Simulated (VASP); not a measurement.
# NaPS (P4_2/mmc) in VASP: notebook, part 2 of 2

VASP 6.6.1. Earlier steps stand in the parts before.

**5. Relaxation of cell and atoms, PBE**

The input, INCAR:

```
SYSTEM = NaPS
ALGO     = Normal         ! electronic algorithm
EDIFF    = 1E-7           ! SCF threshold, eV
EDIFFG   = -0.04          ! ionic threshold
ENCUT    = 600            ! plane-wave cutoff, eV
GGA      = PE             ! functional
IBRION   = 2              ! ionic algorithm
ISIF     = 3              ! what is computed and relaxed
ISMEAR   = 0              ! smearing method
LASPH    = .True.         ! aspherical terms in the spheres
LCHARG   = .False.        ! write CHGCAR
LREAL    = .False.        ! projectors in reciprocal space
LWAVE    = .False.        ! write WAVECAR
NELM     = 100            ! most SCF steps
NSW      = 90             ! ionic steps
PREC     = Accurate       ! precision mode
SIGMA    = 0.1            ! smearing width, eV
```

The input, KPOINTS:

```
k-points
0
Gamma
  4 4 4
  0 0 0
```

The input, POSCAR:

```
NaPS
1.0
    4.7471111200      0.0000000000      0.0000000000
    0.0000000000      4.7471111200      0.0000000000
    0.0000000000      0.0000000000      6.7134289300
Na P S
2 2 2
Direct
    0.0000000000      0.5000000000      0.0000000000
    0.5000000000      0.0000000000      0.5000000000
    0.0000000000      0.0000000000      0.7500000000
    0.0000000000      0.0000000000      0.2500000000
    0.5000000000      0.5000000000      0.2500000000
    0.5000000000      0.5000000000      0.7500000000
```

Potentials or basis: VASP PAW PBE potentials, release 64 (Na_pv, P, S).

The run is started by

```console
$ cat potpaw_PBE.64/Na_pv/POTCAR potpaw_PBE.64/P/POTCAR potpaw_PBE.64/S/POTCAR > POTCAR
$ mpirun -np 1 vasp_std > vasp.out
```

OUTCAR:

```text
SYSTEM = NaPS
   EDIFF = 1E-7
   EDIFFG = -0.04
   ENCUT = 600
   GGA = PE
   IBRION = 2
   ISIF = 3
   ISMEAR = 0
   LASPH = .True.
   LREAL = .False.
   NELM = 100
   NSW = 90
   PREC = Accurate

 ion  position               nearest neighbor table
   1  0.000  0.500  0.000-
   2  0.500  0.000  0.500-
   3  0.000  0.000  0.750-
   4  0.000  0.000  0.250-
   5  0.500  0.500  0.250-
   6  0.500  0.500  0.750-

  LATTYP: Found a simple tetragonal cell.
 ALAT       =     4.7471111200
 C/A-ratio  =     1.4142135628

  Lattice vectors:

 A1 = (   4.7471111200,   0.0000000000,   0.0000000000)
 A2 = (   0.0000000000,   4.7471111200,   0.0000000000)
 A3 = (   0.0000000000,   0.0000000000,   6.7134289300)

Analysis of symmetry for initial positions (statically):
=====================================================================
 Subroutine PRICEL returns:
 Original cell was already a primitive cell.

 Routine SETGRP: Setting up the symmetry group for a
 simple tetragonal supercell.

 Subroutine GETGRP returns: Found 16 space group operations
[... 159 lines left out ...]

--------------------------------------- Ionic step        1  -------------------------------------------

 number of electron      35.9999979 magnetization

 Free energy of the ion-electron system (eV)
  ---------------------------------------------------
  ext. energy  EPLUGINS =         0.00000000
  ---------------------------------------------------
  free energy    TOTEN  =       -18.33691250 eV

  energy without entropy =      -18.30474761  energy(sigma->0) =      -18.32083005

------------------------ aborting loop because EDIFF is reached ----------------------------------------

  FORCE on cell =-STRESS in cart. coord.  units (eV):
  Direction    XX          YY          ZZ          XY          YZ          ZX
  --------------------------------------------------------------------------------------
  -------------------------------------------------------------------------------------
  Total       -6.7028640     -6.7028640     -2.3991244      0.0000000      0.0000000      0.0000000
  in kB      -70.9851986    -70.9851986    -25.4073966      0.0000000      0.0000000      0.0000000
  external PRESSURE =     -55.7925979 kB  Pullay stress =       0.0000000 kB
[... 561 lines left out ...]
     21      10.2162      0.00000
     22      10.2162      0.00000

[... ionic steps 4 to 17 ...]

--------------------------------------- Ionic step       18  -------------------------------------------

 number of electron      35.9999939 magnetization

------------------------ aborting loop because EDIFF is reached ----------------------------------------
[... 532 lines left out ...]
--------------------------------------- Ionic step       20  -------------------------------------------

 number of electron      35.9999965 magnetization

 Free energy of the ion-electron system (eV)
  ---------------------------------------------------
  ext. energy  EPLUGINS =         0.00000000
  ---------------------------------------------------
  free energy    TOTEN  =       -22.57293149 eV

  energy without entropy =      -22.55820423  energy(sigma->0) =      -22.56556786

 E-fermi :   4.1496     XC(G=0):  -9.0270

 val. band max:        4.1419312357   @ k =   0.5000   0.0000   0.0000
 cond. band min:       4.1587235248   @ k =   0.5000   0.0000   0.2500
 fundamental gap:      0.0167922890
 Fermi energy:         4.1495552280
[... 481 lines left out ...]
  FREE ENERGIE OF THE ION-ELECTRON SYSTEM (eV)
  ---------------------------------------------------
  free  energy   TOTEN  =       -22.5729314934 eV

  energy  without entropy=      -22.5582042312  energy(sigma->0) =      -22.56556786

 reached required accuracy - stopping structural energy minimisation
```

OSZICAR:

```text
N       E                     dE             d eps       ncg     rms          rms(c)
DAV:   1     0.292123488538E+03    0.29212E+03   -0.17609E+04   792   0.169E+03
DAV:   2     0.141565162621E+02   -0.27797E+03   -0.27273E+03   836   0.367E+02
DAV:   3    -0.170184548449E+02   -0.31175E+02   -0.30249E+02  1052   0.124E+02
DAV:   4    -0.186653403899E+02   -0.16469E+01   -0.15696E+01   844   0.249E+01
[... 226 lines left out ...]
DAV:   5    -0.225729299565E+02    0.15837E-04   -0.83697E-05   952   0.656E-02    0.121E-02
DAV:   6    -0.225729306391E+02   -0.68259E-06   -0.32977E-06   910   0.129E-02    0.585E-03
DAV:   7    -0.225729314184E+02   -0.77935E-06   -0.59609E-07   772   0.504E-03    0.898E-04
DAV:   8    -0.225729315213E+02   -0.10285E-06   -0.15676E-07   702   0.246E-03    0.913E-04
DAV:   9    -0.225729314934E+02    0.27851E-07   -0.20534E-08   564   0.103E-03
  20 F= -.22572931E+02 E0= -.22565568E+02  d E =-.647196E-02
```

Run time: 7.2 min. Hardware: 1 thread of AMD EPYC 9R45 (Zen 5), shared host; peak memory 0.29 GiB.

Results:

```yaml
Free_energy: -22.5729 eV
Relaxed_volume: 20.03 Å³/atom
Relaxed_cell: a = 3.571 Å, b = 3.571 Å, c = 9.423 Å, α = 90.00°, β = 90.00°, γ = 90.00°
Space_group_after_relaxing_to_0.05_Å: P4_2/mmc (No. 131)
Energy_gained_by_relaxing: 706.0 meV/atom
Ionic_steps: 20
Pressure_after_relaxing: 0.1 GPa
Band_gap_on_the_k_mesh: zero (band 18 reaches 5.29 eV, above the bottom of band 19 at 3.79 eV)
```

Stress tensor (GPa, compression positive):
```
 0.25  0.00  0.00
 0.00  0.25  0.00
 0.00  0.00 -0.26
```

The path:
```csv
step,energy change (eV),largest force (eV/Å),pressure (GPa),volume (Å³)
1,0.0000,0.0000,-5.58,151.29
2,-0.6606,0.0000,-3.13,132.81
3,-0.9241,0.0000,0.76,119.39
4,-0.9380,0.0000,2.42,115.52
5,-1.5652,0.0000,4.73,109.91
6,-2.2979,0.0000,24.08,89.66
7,-2.5803,0.0000,16.17,95.53
8,-2.5135,0.0000,20.08,92.45
9,-2.6571,0.0000,20.00,92.66
10,-2.8797,0.0000,19.47,93.02
11,-2.2646,0.0000,22.95,92.64
12,-2.8767,0.0000,19.76,93.06
13,-3.1273,0.0000,17.11,95.24
14,-3.7044,0.0000,10.69,101.98
15,-4.2153,0.0000,1.46,116.39
16,-4.2292,0.0000,0.22,119.16
17,-4.2295,0.0000,-0.01,119.72
18,-4.2313,0.0000,0.00,119.77
19,-4.2351,0.0000,0.02,119.91
20,-4.2360,0.0000,0.08,120.17
```

Final structure:
```yaml
crystal:
  lattice:
    - [3.57107, 0.00000, 0.00000]
    - [0.00000, 3.57107, 0.00000]
    - [0.00000, 0.00000, 9.42343]
  atoms:
    - { symbol: Na, position: [0.00000, 0.50000, 0.00000] }
    - { symbol: Na, position: [0.50000, 0.00000, 0.50000] }
    - { symbol: P, position: [0.00000, 0.00000, 0.75000] }
    - { symbol: P, position: [0.00000, 0.00000, 0.25000] }
    - { symbol: S, position: [0.50000, 0.50000, 0.25000] }
    - { symbol: S, position: [0.50000, 0.50000, 0.75000] }
```

Levels at points of the mesh, in eV from the Fermi level:
| k point | band 14 | band 15 | band 16 | band 17 | band 18 | band 19 | band 20 | band 21 | band 22 |
| --- | --- | --- | --- | --- | --- | --- | --- | --- | --- |
| (0.00, 0.00, 0.00) | -4.11 | -4.10 | -4.10 | 0.83 | 0.99 | 1.46 | 3.26 | 3.49 | 4.66 |
| (0.50, 0.00, 0.00) | -2.41 | -2.29 | -1.29 | -0.45 | -0.42 | -0.36 | -0.27 | -0.01 | 0.10 |
| (0.50, 0.50, 0.00) | -6.68 | -2.67 | -2.28 | -1.10 | -0.41 | 3.27 | 3.27 | 5.01 | 5.01 |
| (0.00, 0.00, 0.50) | -4.11 | -4.10 | -4.10 | 1.04 | 1.04 | 2.64 | 2.64 | 3.43 | 3.43 |
| (0.50, 0.00, 0.50) | -2.41 | -1.88 | -1.83 | -0.45 | -0.42 | -0.33 | -0.29 | 0.04 | 0.05 |
| (0.50, 0.50, 0.50) | -6.72 | -2.48 | -2.48 | -0.79 | -0.79 | 3.71 | 3.71 | 4.15 | 4.15 |

Caveat: the volume moved by over 15 % at a fixed basis, so the end points are rough.

**6. Relaxation of cell and atoms, PBE**

This run uses another cell than the first one, of 20.18 Å³/atom, 0.800 times its volume.

The input, INCAR:

```
SYSTEM = NaPS
  PREC = Accurate
  ENCUT = 600
  EDIFF = 1E-6
  ISMEAR = 0
  SIGMA = 0.1
  LREAL = .FALSE.
  LASPH = .TRUE.
  NELM = 100
  ALGO = Normal
  ISIF = 3
  LWAVE = .FALSE.
  LCHARG = .FALSE.
  GGA = PE
  IBRION = 2
  NSW = 100
  EDIFFG = -0.01
```

The input, KPOINTS:

```
Automatic mesh
0
G
  10 10 4
  0 0 0
```

POSCAR, as its differences from that of step 5:

```diff
@@ -2,5 +2,5 @@
 1.0
-    4.7471111200      0.0000000000      0.0000000000
-    0.0000000000      4.7471111200      0.0000000000
-    0.0000000000      0.0000000000      6.7134289300
+    3.5782960925      0.0000000000      0.0000000000
+    0.0000000000      3.5782960925      0.0000000000
+    0.0000000000      0.0000000000      9.4553414722
 Na P S
```

Potentials or basis: VASP PAW PBE potentials, release 64 (Na_pv, P, S).

The run is started by

```console
$ cat potpaw_PBE.64/Na_pv/POTCAR potpaw_PBE.64/P/POTCAR potpaw_PBE.64/S/POTCAR > POTCAR
$ mpirun -np 1 vasp_std > vasp.out
```

Wall time 1.7 min (1 thread of AMD EPYC 9R45 (Zen 5), shared host); peak memory 0.35 GiB.

Results (log left out):

| Quantity | Value |
| --- | --- |
| Free energy | -22.5724 eV |
| Relaxed volume | 20.10 Å³/atom |
| Relaxed cell | a = 3.572 Å, b = 3.572 Å, c = 9.452 Å, α = 90.00°, β = 90.00°, γ = 90.00° |
| Space group after relaxing (to 0.05 Å) | P4_2/mmc (No. 131) |
| Energy gained by relaxing | 0.1 meV/atom |
| Ionic steps | 2 |
| Pressure after relaxing | 0.0 GPa |

Step by step:
```csv
step,energy change (eV),largest force (eV/Å),pressure (GPa),volume (Å³)
1,0.0000,0.0000,-0.21,121.07
2,-0.0004,0.0000,-0.02,120.60
```

Final structure:
```cif
data_structure
_symmetry_space_group_name_H-M 'P 1'
_symmetry_Int_Tables_number 1
_cell_length_a 3.5721
_cell_length_b 3.5721
_cell_length_c 9.4516
_cell_angle_alpha 90.000
_cell_angle_beta 90.000
_cell_angle_gamma 90.000
_cell_volume 120.60
loop_
_atom_site_label
_atom_site_type_symbol
_atom_site_fract_x
_atom_site_fract_y
_atom_site_fract_z
_atom_site_occupancy
Na1 Na 0.00000 0.50000 0.00000 1
Na2 Na 0.50000 0.00000 0.50000 1
P1 P 0.00000 0.00000 0.75000 1
P2 P 0.00000 0.00000 0.25000 1
S1 S 0.50000 0.50000 0.25000 1
S2 S 0.50000 0.50000 0.75000 1
```

Levels at points of the mesh, in eV from the Fermi level:
| k point | band 16 | band 17 | band 18 | band 19 | band 20 | band 21 |
| --- | --- | --- | --- | --- | --- | --- |
| (0.00, 0.00, 0.00) | -4.30 | 0.63 | 0.76 | 1.25 | 3.06 | 3.28 |
| (0.50, 0.00, 0.00) | -1.51 | -0.65 | -0.62 | -0.57 | -0.48 | -0.21 |
| (0.50, 0.50, 0.00) | -2.49 | -1.31 | -0.63 | 3.06 | 3.06 | 4.79 |
| (0.00, 0.00, 0.50) | -4.31 | 0.83 | 0.83 | 2.40 | 2.40 | 3.22 |
| (0.50, 0.00, 0.50) | -2.04 | -0.65 | -0.62 | -0.54 | -0.50 | -0.16 |
| (0.50, 0.50, 0.50) | -2.69 | -1.00 | -1.00 | 3.50 | 3.50 | 3.93 |

Caveat: the bands computed are all filled at some k points, so no gap is given.

**7. Overview**

| task | cell | k mesh | cutoff (eV) | gap on the mesh (eV) | pressure (GPa) | relaxed volume (Å³/atom) |
| --- | --- | --- | --- | --- | --- | --- |
| single point | a = 4.747, b = 4.747, c = 6.713 Å, 6 atoms | 4 × 4 × 4 | 520 | none | -5.6 | - |
| single point | a = 3.573, b = 3.573, c = 9.449 Å, 6 atoms | 10 × 10 × 4 | 520 | none | -0.1 | - |
| relaxation of cell and atoms | relaxed from a = 3.580, b = 3.580, c = 9.410 Å, 6 atoms | 6 × 6 × 2 | 600 | - | 0.1 | 20.14 |
| relaxation of cell and atoms | relaxed from a = 4.747, b = 4.747, c = 6.713 Å, 6 atoms | 4 × 4 × 4 | 600 | none | 0.1 | 20.03 |
| relaxation of cell and atoms | relaxed from a = 3.578, b = 3.578, c = 9.455 Å, 6 atoms | 10 × 10 × 4 | 600 | - | 0.0 | 20.10 |

Alike in all rows: level PBE; potentials or basis VASP PAW PBE potentials, release 64 (Na_pv, P, S); no spin polarisation; smearing gaussian 0.1 eV.

Caveats: the bands computed are all filled at some k points, so no gap is given (some runs); the volume moved by over 15 % at a fixed basis, so the end points are rough (some runs).

Total energies depend on the potentials used, so only differences within one code and one set of settings carry meaning.

The «fundamental gap» in VASP's log is the distance between the sampled levels on either side of the Fermi energy, which even a metal has on a finite mesh.

A second look at the settings:

There is a warning in the output of some of the VASP runs behind these results:

```
Your highest band is occupied at some k-points! Unless you are
performing a calculation for an insulator or semiconductor, without
unoccupied bands, you have included TOO FEW BANDS!! Please increase
the parameter NBANDS in file INCAR to ensure that the highest band
is unoccupied at all k-points. It is always recommended to include
a few unoccupied bands to accelerate the convergence of
molecular-dynamics runs (even for insulators or semiconductors),
since the presence of unoccupied bands improves wavefunction
prediction and helps to suppress 'band-crossings'.
```

With so few bands the highest one wasn't always empty. A run without an empty band can't tell whether further states should be occupied, and if they should, its results are off.

Each run in the table below was done again with the change shown and all else as before. The warning no longer appears. No other runs are compared here.

| run | change | quantity | first run | second run |
| --- | --- | --- | --- | --- |
| step 5: NaPS, PBE, 4×4×4 mesh | NBANDS default → 31 | relaxed volume per atom (Å³) | 20.03 | 20.03 |
| step 6: NaPS, PBE, 10×10×4 mesh | NBANDS default → 31 | relaxed volume per atom (Å³) | 20.10 | 20.10 |
| NaPS, PBE, 6×6×2 mesh; its input isn't in this part, but step 7 uses its results | NBANDS default → 31 | relaxed volume per atom (Å³) | 20.14 | 20.14 |

The values in the table hardly move, which could only be known by checking.

All runs used VASP 6.6.1, the later ones in a build with local bug fixes. The second runs took 77 s to 16 min each on one core of an Intel Xeon, on a shared host.
